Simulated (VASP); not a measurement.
# PbSe (F-43m) in VASP: G0W0 quasiparticle levels with PBE

Aim: the G0W0 quasiparticle levels of PbSe with PBE.

All numbers are computed with VASP 6.6.1; they aren't measurements. Logs are shortened: lines on timing, memory, paths and dates and some standing lists are left out, and cuts for length are marked.

### 1 The cell of the first run

Symmetry: F-43m, No. 216, cubic system. The conventional cell has a = 6.846 Å, b = 6.846 Å, c = 6.846 Å, α = 90.00°, β = 90.00°, γ = 90.00°. Pb (site symmetry -43m) has 4 Se at 2.96 Å within 3.9 Å. Se (site symmetry -43m) has 4 Pb at 2.96 Å within 3.9 Å.

### 2 G0W0 quasiparticle levels, PBE

The input, POSCAR:

```
PbSe
1.0
    0.0000000000      3.4232041310      3.4232041310
    3.4232041310      0.0000000000      3.4232041310
    3.4232041310      3.4232041310      0.0000000000
Pb Se
1 1
Direct
    0.0000000000      0.0000000000      0.0000000000
    0.2500000000      0.2500000000      0.2500000000
```

The input, INCAR.step1:

```
  ALGO = Normal
  EDIFF = 1E-8
  ENCUT = 500
  GGA = PE
  ISMEAR = 0
  LASPH = T
  LCHARG = F
  LREAL = F
  LWAVE = T
  NELM = 60
  PREC = Accurate
  SIGMA = 0.01
```

The input, INCAR.step2:

```
  ALGO = Exact
  EDIFF = 1E-8
  ENCUT = 500
  GGA = PE
  ISMEAR = 0
  ISTART = 1
  LASPH = T
  LCHARG = F
  LOPTICS = T
  LREAL = F
  LWAVE = T
  NBANDS = 71
  NELM = 1
  PREC = Accurate
  SIGMA = 0.01
```

The input, INCAR.step3:

```
  ALGO = EVGW0
  EDIFF = 1E-8
  ENCUT = 500
  ENCUTGW = 80.0
  GGA = PE
  ISMEAR = 0
  ISTART = 1
  LASPH = T
  LCHARG = F
  LREAL = F
  LWAVE = F
  NBANDS = 71
  NBANDSGW = 19
  NELMGW = 1
  NOMEGA = 48
  PREC = Accurate
  PRECFOCK = Fast
  SIGMA = 0.01
```

The input, KPOINTS:

```
k-points
0
Gamma
  2 2 2
```

Potentials or basis: VASP PAW PBE potentials, release 64 (Pb_d_GW, Se_GW).

Launch:

```bash
$ cat potpaw_PBE.64/Pb_d_GW/POTCAR potpaw_PBE.64/Se_GW/POTCAR > POTCAR
$ cp INCAR.step1 INCAR
$ mpirun -np 1 vasp_std > vasp.out
$ cp INCAR.step2 INCAR
$ mpirun -np 1 vasp_std > vasp.out
$ cp INCAR.step3 INCAR
$ mpirun -np 1 vasp_std > vasp.out
```

OUTCAR:

```text
EDIFF = 1E-8
   ENCUT = 500
   ENCUTGW = 80.0
   GGA = PE
   ISMEAR = 0
   ISTART = 1
   LASPH = T
   LREAL = F
   NELMGW = 1
   PREC = Accurate
   PRECFOCK = Fast

 ion  position               nearest neighbor table
   1  0.000  0.000  0.000-   2 2.96   2 2.96   2 2.96   2 2.96
   2  0.250  0.250  0.250-   1 2.96   1 2.96   1 2.96   1 2.96

  LATTYP: Found a face centered cubic cell.
 ALAT       =     6.8464082620

  Lattice vectors:

 A1 = (   0.0000000000,   3.4232041310,   3.4232041310)
 A2 = (   3.4232041310,   0.0000000000,   3.4232041310)
 A3 = (   3.4232041310,   3.4232041310,   0.0000000000)

Analysis of symmetry for initial positions (statically):
=====================================================================
 Subroutine PRICEL returns:
 Original cell was already a primitive cell.

 Routine SETGRP: Setting up the symmetry group for a
 face centered cubic supercell.

 Subroutine GETGRP returns: Found 24 space group operations
 (whereof 24 operations were pure point group operations)
 out of a pool of 48 trial point group operations.

The static configuration has the point symmetry T_d .

Analysis of symmetry for dynamics (positions and initial velocities):
=====================================================================
 Subroutine PRICEL returns:
 Original cell was already a primitive cell.

 Routine SETGRP: Setting up the symmetry group for a
 face centered cubic supercell.

 Subroutine GETGRP returns: Found 24 space group operations
 (whereof 24 operations were pure point group operations)
 out of a pool of 48 trial point group operations.

The dynamic configuration has the point symmetry T_d .

 Subroutine INISYM returns: Found 24 space group operations
 (whereof 24 operations are pure point group operations),
 and found     1 'primitive' translations

----------------------------------------------------------------------------------------

                                     Primitive cell

  volume of cell :      80.2284

  direct lattice vectors                    reciprocal lattice vectors
[... 33 lines left out ...]

  Shift w.r.t. Gamma in fractional coordinates (k-lattice)
     0.000000000  0.000000000  0.000000000

 Subroutine IBZKPT returns following result:
 ===========================================

 Found      3 irreducible k-points:

 Following reciprocal coordinates:
            Coordinates               Weight
  0.000000  0.000000  0.000000      1.000000
  0.500000  0.000000  0.000000      4.000000
  0.500000  0.500000  0.000000      3.000000
   k-points           NKPTS =      3   k-points in BZ     NKDIM =      8   number of bands    NBANDS=     71
   number of dos      NEDOS =    301   number of ions     NIONS =      2
   total plane-waves  NPLWV =  46656
   dimension x,y,z NGX =    36 NGY =   36 NGZ =   36
   dimension x,y,z NGXF=    72 NGYF=   72 NGZF=   72
   ions per type =               1   1
   NGX,Y,Z   is equivalent  to a cutoff of  12.36, 12.36, 12.36 a.u.
   NGXF,Y,Z  is equivalent  to a cutoff of  24.72, 24.72, 24.72 a.u.
 SYSTEM =  unknown system
   PREC   = accura    normal or accurate (medium, high low for compatibility)
   ISTART =      1    job   : 0-new  1-cont  2-samecut
   ICHARG =      0    charge: 1-file 2-atom 10-const
   ISPIN  =      1    spin polarized calculation?
   LNONCOLLINEAR =      F non collinear calculations
   LSORBIT =      F    spin-orbit coupling
   LASPH  =      T    aspherical Exc in radial PAW
   ENCUT  =  500.0 eV  36.75 Ry    6.06 a.u.   8.83  8.83  8.83*2*pi/ulx,y,z
   NELM   =     60;   NELMIN=  2; NELMDL=  0     # of ELM steps
   EDIFF  = 0.1E-07   stopping-criterion for ELM
   LREAL  =      F    real-space projection
   EDIFFG = 0.1E-06   stopping-criterion for IOM
   NSW    =      0    number of steps for IOM
   IBRION =     -1    ionic relax: 0-MD 1-quasi-New 2-CG
   NFREE  =      0    steps in history (QN), initial steepest desc. (CG)
   ISIF   =      0    stress and relaxation
   ISYM   =      3    0-nonsym 1-usesym 2-fastsym
   POTIM  = 0.5000    time-step for ionic-motion
   TEBEG  =    0.0;   TEEND  =   0.0 temperature during run
   PSTRESS=    0.0 pullay stress
   NELECT =      22.0000    total number of electrons
   NUPDOWN=      -1.0000    fix difference up-down
   EMIN   =  10.00;   EMAX   =-10.00  energy-range for DOS
   EFERMI =   0.00;   METHOD = LEGACY
   ISMEAR =     0;   SIGMA  =   0.01  broadening in eV -4-tet -1-fermi 0-gaus
   EFERMI_NEDOS =   21; number of points for ismear=-14 and -15
   IALGO  =     38    algorithm
   IMIX   =      4    mixing-type and parameters
     AMIX     =   0.40;   BMIX     =  1.00
     AMIX_MAG =   1.60;   BMIX_MAG =  1.00
  volume/ion in A,a.u.               =      40.11       270.70
  Fermi-wavevector in a.u.,A,eV,Ry     =   1.063587  2.009888 15.391139  1.131217
  Thomas-Fermi vector in A             =   2.199077
   LORBIT       =      0    0 simple, 1 ext, 2 COOP (PROOUT), +10 PAW based schemes
   GGA     = PE    functional components
   LHFCALC =     T    Hartree Fock is set to
   PRECFOCK=fast      Normal, Fast or Accurate (Low or Medium for compatibility)
   ENCUT4O =  -1.0   cutoff for four orbital integrals eV
   NKREDX  =     1    reduce k-point grid by
   NKREDY  =     1    reduce k-point grid by
   NKREDZ  =     1    reduce k-point grid by
   AEXX    =    1.0000 exact exchange contribution
   HFSCREEN=    0.0000 screening length (either q_TF or 0.3 A-1)
   HFSCREENC=   0.0000 screening length for correlation (either q_TF or 0.3 A-1)
   ENCUTFOCK=  -1.0 apply spherical cutoff to Coloumb kernel
   IVDW    =     0    specifies the selected vdW correction
   LEPSILON=     F    determine dielectric tensor
   LRPA    =     F    only Hartree local field effects (RPA)
   LRPAFORCE           =     F    calculate RPA forces
   ENCUTGW             =  80.0    cutoff for response function in eV
   ENCUTGWSOFT         =  64.0    soft cutoff for Coulomb kernel in GW response function in eV
   ENCUTLF             =  -1.0    cutoff for local field effects
   NELMGW              =     1    number of iterations in solving QP/BSE equation
   NELMHF              =     1    number of iterations in the inner HF iteration
   NKREDLFX            =     1    NKREDLFY  =   1   NKREDLFZ  =   1
 non-spin polarized calculation
 Gauss-broadening in eV      SIGMA  =   0.01
  energy-cutoff  :      500.00
  volume of cell :       80.23
 maximum number of plane-waves:      2085
 NGX is ok and might be reduce to    36
  NGX = 20; NGY = 20; NGZ = 20
   NGX = 17   NGY = 17   NGZ = 17
 maximum number of plane-waves:       138
 NGX is ok and might be reduce to    18

 QP shifts <psi_nk| G(iteration)W_0 |psi_nk>: iteration 1
 for sc-GW calculations column KS-energies equals QP-energies in previous step
 and V_xc(KS)=  KS-energies - (<T + V_ion + V_H > + <T+V_H+V_ion>^1  + <V_x>^1)

 k-point   1 :       0.0000    0.0000    0.0000
  band No.  KS-energies  QP-energies   sigma(KS)   V_xc(KS)     V^pw_x(r,r')   Z            occupation Imag(sigma)

      1    -138.4844    -166.4856     -29.8466       5.4449     -36.1813       0.7934       2.0000       1.2219
      2     -15.7943     -24.7346     -20.8529      -9.8710     -25.3318       0.8141       2.0000       1.1601
      3     -15.7943     -24.7346     -20.8529      -9.8710     -25.3318       0.8141       2.0000       1.1601
      4     -15.7943     -24.7346     -20.8529      -9.8710     -25.3318       0.8141       2.0000       1.1601
      5     -15.7631     -24.7152     -20.8515      -9.8513     -25.3064       0.8138       2.0000       1.1309
      6     -15.7631     -24.7152     -20.8515      -9.8513     -25.3064       0.8138       2.0000       1.1309
[... 44 lines left out ...]
      5     -15.7694     -24.7199     -20.8401      -9.8481     -25.2986       0.8143       2.0000       1.1362
      6     -15.7569     -24.6705     -20.8615      -9.8534     -25.3139       0.8097       2.0000       1.1282
[... 11 lines left out ...]
     18      10.8860      11.9075      -6.8060      -7.9940      -3.3979       0.8598       0.0000      -0.8948
     19      10.8860      11.9075      -6.8060      -7.9940      -3.3979       0.8598       0.0000      -0.8948
```

OUTCAR.step1:

```text
EDIFF = 1E-8
   ENCUT = 500
   GGA = PE
   ISMEAR = 0
   LASPH = T
[... 251 lines left out ...]
 -----------------------------------------------------------------------------------
      0.00000      0.00000      0.00000         0.000000      0.000000      0.000000
      1.71160      1.71160      1.71160        -0.000000     -0.000000     -0.000000
 -----------------------------------------------------------------------------------
    total drift:                                0.000000      0.000000      0.000000

  FREE ENERGIE OF THE ION-ELECTRON SYSTEM (eV)
  ---------------------------------------------------
  free  energy   TOTEN  =        -8.0542434276 eV

  energy  without entropy=       -8.0542434276  energy(sigma->0) =       -8.05424343
```

It took 62 s on 1 thread of Intel Xeon 6975P-C (Granite Rapids), shared host; peak memory 0.64 GiB.

What came out:

| Item | Value |
| --- | --- |
| Quasiparticle gap | 2.60 eV |
| Least direct quasiparticle gap | 2.60 eV |
| Band gap of the starting levels on the mesh | 1.17 eV |
| Least direct gap of the starting levels on the mesh | 1.17 eV |

Caveat: the k points lie up to 0.79 Å⁻¹ apart; screening cutoff and mesh are small and nothing is extrapolated, so the quasiparticle values aren't converged; spin-orbit coupling is left out, which moves the levels of the heavy elements.

Checking the settings:

There is a warning in the output of the VASP run above:

```
Automatic setting of frequency mesh for GW failed. Frequency mesh
properly not suitable for determining QP energies. Consider
increasing number of kpoints.
```

The frequency grid, with NOMEGA = 48 and OMEGAMAX left to VASP, is too coarse for a Kohn–Sham gap of 1.17 eV. The warning speaks of k-points, but it appears when OMEGAMAX/NOMEGA is more than about half the Kohn–Sham gap, and a denser frequency grid ends it on the same k mesh.

The run was repeated with these lines in the INCAR, all else as before:

```
NOMEGA = 96
OMEGAMAX = 30
```

The warning no longer appears. A third run, with NOMEGA = 192, tests whether that is enough.

|  | first run | second run | third run |
| --- | --- | --- | --- |
| quasiparticle gap (eV) | 2.60 | 1.71 | 1.70 |

The coarse grid made the gap 0.89 eV wider than the second run's. Refining further moves it by only 0.01 eV, so about 1.70 eV is the value to keep from these settings. The k mesh, the bands and the response cutoff are unchanged, so this says nothing about their convergence.

All runs used VASP 6.6.1, the later ones in a build with local bug fixes that don't change this comparison. The second took 64 s on one core of an Intel Xeon 6975P-C, on a shared host.
